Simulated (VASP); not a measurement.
Here is a VASP 6.6.1 calculation.

Contents of INCAR:

```
ALGO = Normal
EDIFF = 1E-6
EDIFFG = -0.02
ENCUT = 600
GGA = RE
IBRION = 2
ISIF = 3
ISMEAR = -1
LASPH = T
LCHARG = F
LREAL = F
LWAVE = F
NELM = 80
NSW = 60
PREC = Accurate
SIGMA = 0.05
```

File KPOINTS:

```
k-points
0
Gamma
  3 3 7
```

File POSCAR:

```
Be2Al5
1.0
    6.4105600000      0.0000000000      0.0000000000
    0.0000000000      6.4105600000      0.0000000000
    0.0000000000      0.0000000000      2.6880600000
Be Al
2 5
Direct
    0.5000000000      0.0000000000      0.0000000000
    0.0000000000      0.5000000000      0.0000000000
    0.7906600000      0.7906600000      0.5000000000
    0.2093400000      0.2093400000      0.5000000000
    0.2093400000      0.7906600000      0.5000000000
    0.7906600000      0.2093400000      0.5000000000
    0.5000000000      0.5000000000      0.5000000000
```

Potentials or basis: VASP PAW PBE potentials, recommended.

Run with:

```bash
$ cat potpaw_PBE.64/Be/POTCAR potpaw_PBE.64/Al/POTCAR > POTCAR
$ mpirun -np 1 vasp_std > vasp.out
```

(1) Estimate the space group after relaxing.

(2) What does it give for the energy gained by relaxing?

(3) Estimate the relaxed volume.

(4) What does it give for the relaxed cell?

Answers

(1) P4/mmm (No. 123).

(2) 3.1 meV/atom.

(3) 16.04 Å³/atom.

(4) a = 6.390 Å, b = 6.390 Å, c = 2.750 Å, α = 90.00°, β = 90.00°, γ = 90.00°.

Caveat: the PAW data sets were made with another functional, which shifts forces and pressure a little.

Timing: the revPBE cell relaxation behind this (7 atoms in its input) took 44 s (wall time) on one MPI rank of Intel Xeon 6975P-C (Granite Rapids). The host was shared with other jobs.

Checking the settings:

The output of the VASP run above holds a warning:

```
Your highest band is occupied at some k-points! Unless you are
performing a calculation for an insulator or semiconductor, without
unoccupied bands, you have included TOO FEW BANDS!! Please increase
the parameter NBANDS in file INCAR to ensure that the highest band
is unoccupied at all k-points. It is always recommended to include
a few unoccupied bands to accelerate the convergence of
molecular-dynamics runs (even for insulators or semiconductors),
since the presence of unoccupied bands improves wavefunction
prediction and helps to suppress 'band-crossings'.
```

With 13 bands the highest one wasn't always empty. A run without an empty band can't tell whether further states should be occupied, and if they should, its results are off.

So the calculation was run again with this line in the INCAR, all else as before:

```
NBANDS = 19
```

The warning no longer appears.

|  | first run | second run |
| --- | --- | --- |
| relaxed volume per atom (Å³) | 16.04 | 16.04 |
| relaxed length of the first cell vector (Å) | 6.390 | 6.390 |
| relaxed length of the third cell vector (Å) | 2.750 | 2.750 |

Here the values hardly move, which could only be known by checking.

Both runs used VASP 6.6.1, the later one in a build with local bug fixes. The second took 122 s on one core of an Intel Xeon Platinum 8259CL, on a shared host.
